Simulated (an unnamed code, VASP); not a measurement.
# Ta2NF2: VASP beside the unnamed code, part 2 of 2

Aim: how closely do two programs agree when they are given the same cell, functional and k mesh? Of the first pair: The structure shown is the start of the unnamed-code relaxation below; VASP solves that cell, so the two are compared at the walk's first step.

VASP 6.6.1 and the unnamed code.

So far. Step 5 (unnamed code: relaxation, PBE): This is the run of step 2 again, met here at its other cell.

## 6. VASP: single point, PBE, relaxed cell, pair 2

Level of this step: PBE; plane waves and PAW (N, Ta_pv, F) (VASP).

The same cell, functional, mesh and smearing now go to VASP, with its own data sets.

INCAR reads:

```
SYSTEM = Ta2NF2
PREC = Accurate
ENCUT = 520
EDIFF = 1E-06
NELM = 120
ISMEAR = 1
SIGMA = 0.2
LREAL = .FALSE.
ALGO = Normal
GGA = PE
NBANDS = 26
LASPH = .TRUE.
LORBIT = 11
LWAVE = .FALSE.
LCHARG = .FALSE.
ISIF = 2
LDIPOL = .TRUE.
IDIPOL = 3
DIPOL = 0.5 0.5 0.301
LVHAR = .TRUE.
GGA_COMPAT = .FALSE.
NELMDL = -8
KPAR = 2
```

POSCAR reads:

```
Ta2NF2
1.0
    3.3022391433      0.0000000000      0.0000000000
   -1.6511195716      2.8598229874      0.0000000000
    0.0000000000      0.0000000000     33.2000000000
N Ta F
1 2 2
Direct
    0.0000000000      0.0000000000      0.3012048193
    0.3333333333      0.6666666667      0.3310625351
    0.6666666667      0.3333333333      0.2713471035
    0.6666666667      0.3333333333      0.3711747579
    0.3333333333      0.6666666667      0.2312348807
```

KPOINTS reads:

```
Automatic mesh
0
Gamma
12 12 1
0 0 0
```

Potentials, in the order of the species: N, Ta_pv and F (PBE family, release 64).

Command:

```bash
> mpirun -np 2 vasp_std
```

Numbers of over 12 decimals in the logs are rounded to 6 here.

Output:

```text
[... set-up lines as in an earlier step ...]
 entering main loop
       N       E                     dE             d eps       ncg     rms          rms(c)
DAV:   1     0.387400670519E+03    0.38740E+03   -0.20043E+04  1196   0.123E+03
DAV:   2    -0.125689226271E+01   -0.38866E+03   -0.38341E+03  1324   0.312E+02
DAV:   3    -0.474231355335E+02   -0.46166E+02   -0.45789E+02  1212   0.111E+02
DAV:   4    -0.486039003385E+02   -0.11808E+01   -0.11653E+01  1302   0.186E+01
[...]
DAV:  24    -0.431797868100E+02   -0.25665E-05   -0.11086E-07   758   0.115E-03    0.214E-04
DAV:  25    -0.431797878569E+02   -0.10469E-05   -0.40039E-08   698   0.554E-04    0.706E-05
DAV:  26    -0.431797882216E+02   -0.36473E-06   -0.14396E-08   658   0.384E-04
   1 F= -.43179788E+02 E0= -.43181006E+02  d E =0.365398E-02
```

Parts of OUTCAR (step 6):

```text
  Total        0.2192771      0.2192771      0.0871785      0.0000000      0.0000000      0.0000000
  in kB        1.1205162      1.1205162      0.4454864      0.0000000      0.0000000      0.0000000
  external PRESSURE =       0.8955063 kB  Pullay stress =       0.0000000 kB

 POSITION                                       TOTAL-FORCE (eV/Angst)
 -----------------------------------------------------------------------------------
      0.00000      0.00000     10.00000         0.000000     -0.000000      0.000000
     -0.00000      1.90655     10.99128         0.000000     -0.000000      0.037870
      1.65112      0.95327      9.00872        -0.000000     -0.000000     -0.037870
      1.65112      0.95327     12.32300        -0.000000      0.000000      0.027105
     -0.00000      1.90655      7.67700         0.000000      0.000000     -0.027105
 -----------------------------------------------------------------------------------
    total drift:                               -0.000000     -0.000000      0.000009

  FREE ENERGIE OF THE ION-ELECTRON SYSTEM (eV)
  ---------------------------------------------------
  free  energy   TOTEN  =       -43.1797882216 eV

  energy  without entropy=      -43.1834422029  energy(sigma->0) =      -43.18100622

[... 1 part as in an earlier step ...]

[... 2 further parts left out ...]
[key lines of the parts left out:]
E-fermi :  -1.6522
```

The run ends at a pressure of 0.09 GPa, with forces up to 0.038 eV/Å.

## 7. Comparison

What differs besides the data sets and the points named for the pairs above, as far as they apply: the data sets hold 45 valence electrons in the unnamed code (on its PAW soft_1 files) and 41 in VASP. Total energies have different zeros and are not compared.

The largest component of a force difference here is 38 meV/Å. Where the cell holds vacuum, a pressure given here is an average over it and none of the material.

## 8. The unnamed code: zone-centre phonons, PBE

Second derivatives magnify differences that forces hide, and they need a tight electronic threshold.

The cell is taken from a series of runs on this material, whose earlier steps may have relaxed, scaled, displaced or heated it; both programs get it as it stands.

input.yaml reads:

```yaml
crystal:
  lattice:
    - [3.3022391433, 0.0, 0.0]
    - [-1.6511195716, 2.8598229874, 0.0]
    - [0.0, 0.0, 33.2]
  atoms:
    - { symbol: "N", position: [0.0, 0.0, 0.3012048193] }
    - { symbol: Ta, position: [0.3333333333, 0.6666666667, 0.3310625351] }
    - { symbol: Ta, position: [0.6666666667, 0.3333333333, 0.2713471035] }
    - { symbol: F, position: [0.6666666667, 0.3333333333, 0.3711747579] }
    - { symbol: F, position: [0.3333333333, 0.6666666667, 0.2312348807] }
  periodic: [true, true, false]
kpoints:
  mp_grid: { grid: [12, 12, 1] }
hamiltonian:
  xc: pbe
  pseudopotentials: { kind: paw, paw: { folder: soft_1 } }
scf:
  occupations: { method: methfessel_paxton, width: 0.2 }
output:
  eigenvalues: true
phonons:
  method: dfpt
```

Command:

```bash
> dft run input.yaml --threads 8 --pin off --max-ram 16384MiB --backend cpu --events-out ev --progress --plain --runs-dir out
```

Output:

```text
[...]
ASR residual: 9.864e-5 → 0.000e0 eV/Å²; symmetrization residual: 1.853e-5 eV/Å²
  The last average, over the group as it would stand without the narrowing to the FFT grids, took up to 6.788e-6 eV/Å² of the zone centre's force constants
  ASR residual per site (eV/Å²): 9.86e-5 4.63e-5 3.99e-5 4.46e-5 4.45e-5
  Γ frequencies (cm⁻¹): 0.00 0.00 0.00 105.08 105.08 179.66 179.66 195.44 195.44 228.06 343.36 359.18 425.94 608.53 608.53
  non-analytic LO–TO correction: not included (Born effective charges unavailable; polar crystals: no LO–TO splitting at Γ)
[key lines of the parts left out:]
SCF converged after 11 iterations
Free energy (F): -21869.234926 eV
Fermi energy:    -3.631481 eV
```

Elapsed: 66 s, on 8 threads of Arm Neoverse V2, shared host; peak memory 1.8 GiB.

## 9. VASP: zone-centre phonons, PBE

The same cell, functional, mesh and smearing now go to VASP, with its own data sets.

INCAR, as its differences from that of step 6:

```diff
@@ -2,4 +2,4 @@
 PREC = Accurate
-ENCUT = 520
-EDIFF = 1E-06
+ENCUT = 600
+EDIFF = 1E-08
 NELM = 120
@@ -20,2 +20,3 @@
 LVHAR = .TRUE.
+IBRION = 8
 GGA_COMPAT = .FALSE.
```

POSCAR is that of step 6.

KPOINTS is that of step 6.

Command:

```bash
> mpirun -np 2 vasp_std
```

Output:

```text
[... set-up lines as in an earlier step ...]
 entering main loop
       N       E                     dE             d eps       ncg     rms          rms(c)
DAV:   1     0.405835809826E+03    0.40584E+03   -0.20980E+04  1172   0.137E+03
DAV:   2     0.110652678803E+01   -0.40473E+03   -0.39683E+03  1314   0.327E+02
DAV:   3    -0.474487687199E+02   -0.48555E+02   -0.48088E+02  1238   0.114E+02
DAV:   4    -0.486077891668E+02   -0.11590E+01   -0.11477E+01  1284   0.190E+01
[...]
DAV:  28    -0.431861616281E+02   -0.20517E-07    0.67060E-11   756   0.603E-05    0.150E-05
DAV:  29    -0.431861616480E+02   -0.19920E-07    0.64951E-12   670   0.656E-05    0.747E-06
DAV:  30    -0.431861616513E+02   -0.32924E-08    0.32203E-10   664   0.247E-05
   1 F= -.43186162E+02 E0= -.43187380E+02  d E =0.365483E-02
 Linear response reoptimize wavefunctions to high precision
DAV:   1    -0.431861616531E+02   -0.18454E-08    0.38958E-10   698   0.170E-05
DAV:   2    -0.431861616532E+02   -0.54570E-10    0.40308E-10   558   0.597E-06
 Linear response DOF=           6
 Linear response progress:
[...]
RMM:  12    -0.528166606411E+00   -0.18851E-06   -0.29716E-08  7276   0.123E-04    0.124E-05
RMM:  13    -0.528166617614E+00   -0.11203E-07   -0.63075E-09  7747   0.104E-04    0.276E-06
RMM:  14    -0.528166614459E+00    0.31547E-08   -0.18936E-08  7607   0.972E-05    0.573E-07
 first order change of Fermi-energy   0.13582E-04
 force on displaced ion       4 direction 1 :  -2.278   0.000   0.001
 Linear response progress:
  Degree of freedom:   6/  6
       N       E                     dE             d eps       ncg     rms          rms(c)
RMM:   1    -0.645293258180E+00   -0.64529E+00    0.54095E-01  2841   0.503E+00
RMM:   2    -0.564014243503E+00    0.81279E-01   -0.91863E-03  1707   0.109E+00    0.501E-01
RMM:   3    -0.601078934803E+00   -0.37065E-01   -0.12581E-01  1914   0.113E+00    0.117E+00
RMM:   4    -0.558042347418E+00    0.43037E-01   -0.41474E-02  1744   0.727E-01    0.161E-01
[...]
RMM:  25    -0.558959770184E+00   -0.20116E-08    0.37745E-06  1650   0.817E-05    0.158E-07
RMM:  26    -0.558959774957E+00   -0.47728E-08    0.38230E-06  1677   0.817E-05    0.156E-07
RMM:  27    -0.558959775082E+00   -0.12571E-09    0.37805E-06  1576   0.814E-05    0.744E-08
 first order change of Fermi-energy  -0.25268E+01
 force on displaced ion       4 direction 3 :  -0.000  -0.000  -9.635
 Linear response finished
```

Parts of OUTCAR (step 9):

```text
  Total        0.1845115      0.1845115      0.0551347      0.0000000     -0.0000000      0.0000000
  in kB        0.9428621      0.9428621      0.2817410      0.0000000     -0.0000000      0.0000000
  external PRESSURE =       0.7224884 kB  Pullay stress =       0.0000000 kB

 POSITION                                       TOTAL-FORCE (eV/Angst)
 -----------------------------------------------------------------------------------
      0.00000      0.00000     10.00000         0.000000      0.000000      0.000000
     -0.00000      1.90655     10.99128        -0.000000      0.000000      0.040243
      1.65112      0.95327      9.00872         0.000000      0.000000     -0.040243
      1.65112      0.95327     12.32300        -0.000000      0.000000      0.025156
     -0.00000      1.90655      7.67700         0.000000     -0.000000     -0.025156
 -----------------------------------------------------------------------------------
    total drift:                                0.000000     -0.000000      0.000317

[... 1 part as in an earlier step ...]

[... 1 further part left out ...]
```

Energies printed during the response cycles are not total energies of the cell.

## 10. Differences

What differs besides the data sets and the points named for the pairs above, as far as they apply: the data sets hold 45 valence electrons in the unnamed code (on its PAW soft_1 files) and 41 in VASP; the cutoff is 420 eV in the unnamed code and 600 eV in VASP. Total energies have different zeros and are not compared.

The two programs side by side:

| quantity | unnamed code | VASP | difference |
| --- | --- | --- | --- |
| frequency 1 of the sorted lists (cm⁻¹) | 0.0 | -232.8 | +232.8 |

That frequency is where the two lists differ most. Here are all the zone-centre modes by rising frequency (cm⁻¹; imaginary ones negative). Three are rigid translations and should lie at zero:

| program | modes |
| --- | --- |
| unnamed code | 0.0, 0.0, 0.0, 105.1, 105.1, 179.7, 179.7, 195.4, 195.4, 228.1, 343.4, 359.2, 425.9, 608.5, 608.5 |
| VASP | -232.8, -0.3, -0.3, 108.9, 108.9, 185.6, 185.6, 204.3, 204.3, 229.0, 266.1, 363.5, 483.3, 612.0, 612.0 |

Not compared: the zone-centre modes one by one (VASP has an acoustic mode far from zero). Where the cell holds vacuum, a pressure given here is an average over it and none of the material.

## 11. Summary of results

```
r.m.s. force difference (single point, PBE, start cell, pair 1)          : 17 meV/Å
r.m.s. force difference (single point, PBE, relaxed cell, pair 2)        : 17 meV/Å
difference in frequency 1 of the sorted lists (zone-centre phonons, PBE) : 233 cm⁻¹
```

What this shows: The r.m.s. force difference is 17 meV/Å (single point, PBE, relaxed cell, pair 2), beyond the 12 meV/Å picked in this series as the mark of a large difference. The data sets hold unlike numbers of valence electrons (45 in the unnamed code and 41 in VASP), so part of the differences may come from the potentials. What causes the difference of the single point, PBE, start cell, pair 1 pair stays open here. What causes the difference of the single point, PBE, relaxed cell, pair 2 pair stays open here. What causes the difference of the zone-centre phonons, PBE pair stays open here. 2 further pairs of this series are not shown here. How closely two codes agree says nothing of how well the functional describes the real material.

## A fault in the set-up: the dipole correction in a response run

The input of VASP's phonon run in step 9 combines linear response (IBRION = 8) with the dipole correction (LDIPOL). VASP doesn't warn of that, but in this version the combination can spoil the modes that move atoms along the normal. The modes show it: a free slab can be moved in any direction at no cost, so three of them must be zero, yet only two lie within 10 cm⁻¹ of zero.

The rerun leaves the dipole correction out. Changes to INCAR:

```diff
-LDIPOL = .TRUE.
-IDIPOL = 3
-DIPOL = 0.5 0.5 0.301
-LVHAR = .TRUE.
```

VASP rounds the bands to 32 for these ranks. The runs of the test:

| run | LDIPOL |
| --- | --- |
| first run | on |
| rerun | off |
| finite displacements | on |

The modes in cm⁻¹, with imaginary ones negative and each column sorted, so that a row need not be the same vibration throughout:

| no. | first run | rerun | finite displacements | unnamed code, unchanged |
| --- | --- | --- | --- | --- |
| 1 | -232.8 | -0.4 | -0.3 | 0.0 |
| 2 | -0.3 | -0.3 | -0.2 | 0.0 |
| 3 | -0.3 | -0.3 | -0.2 | 0.0 |
| 4 | 108.9 | 108.9 | 106.5 | 105.1 |
| 5 | 108.9 | 108.9 | 106.5 | 105.1 |
| 6 | 185.6 | 185.6 | 184.6 | 179.7 |
| 7 | 185.6 | 185.6 | 184.6 | 179.7 |
| 8 | 204.3 | 204.3 | 199.9 | 195.4 |
| 9 | 204.3 | 204.3 | 199.9 | 195.4 |
| 10 | 229.0 | 229.0 | 228.5 | 228.1 |
| 11 | 266.1 | 352.6 | 345.6 | 343.4 |
| 12 | 363.5 | 361.8 | 361.4 | 359.2 |
| 13 | 483.3 | 430.2 | 428.5 | 425.9 |
| 14 | 612.0 | 612.0 | 611.6 | 608.5 |
| 15 | 612.0 | 612.0 | 611.6 | 608.5 |

Finite displacements (IBRION = 6) are an independent check, and do work with the dipole correction. Row by row, the rerun and that check differ by at most 7.1 cm⁻¹. Differences are taken before rounding. The first run was on 2 MPI ranks of Intel Xeon 6975P-C (Granite Rapids), shared host. The new runs used another build of VASP 6.6.1, on 16 MPI ranks of AMD EPYC (Zen 3) in a virtual machine, shared host.

Row by row, the first run and the rerun differ most at no. 1 (-232.8 against -0.4 cm⁻¹), no. 11 (266.1 against 352.6 cm⁻¹) and no. 13 (483.3 against 430.2 cm⁻¹). Row by row, the rerun and the unnamed code differ most at no. 8 (204.3 against 195.4 cm⁻¹), no. 9 (204.3 against 195.4 cm⁻¹) and no. 11 (352.6 against 343.4 cm⁻¹). These values supersede the first ones. Other numbers and conclusions above still rest on the first settings, and may be off too.

[Lines on the potential files, build, host, timing and source positions are cut from VASP's logs without a mark.]

[Logs are printed without paths, hosts, clocks, repeated set-up lines and the standing remarks that a program may print on its own settings, such as how far it seeks lower states.]

[Hosts, paths, dates, database ids (printed as entryN), source tags and the programs' standing remarks are cut or masked in the printed files.]

[VASP runs that did not converge can be left out without a line of their own.]
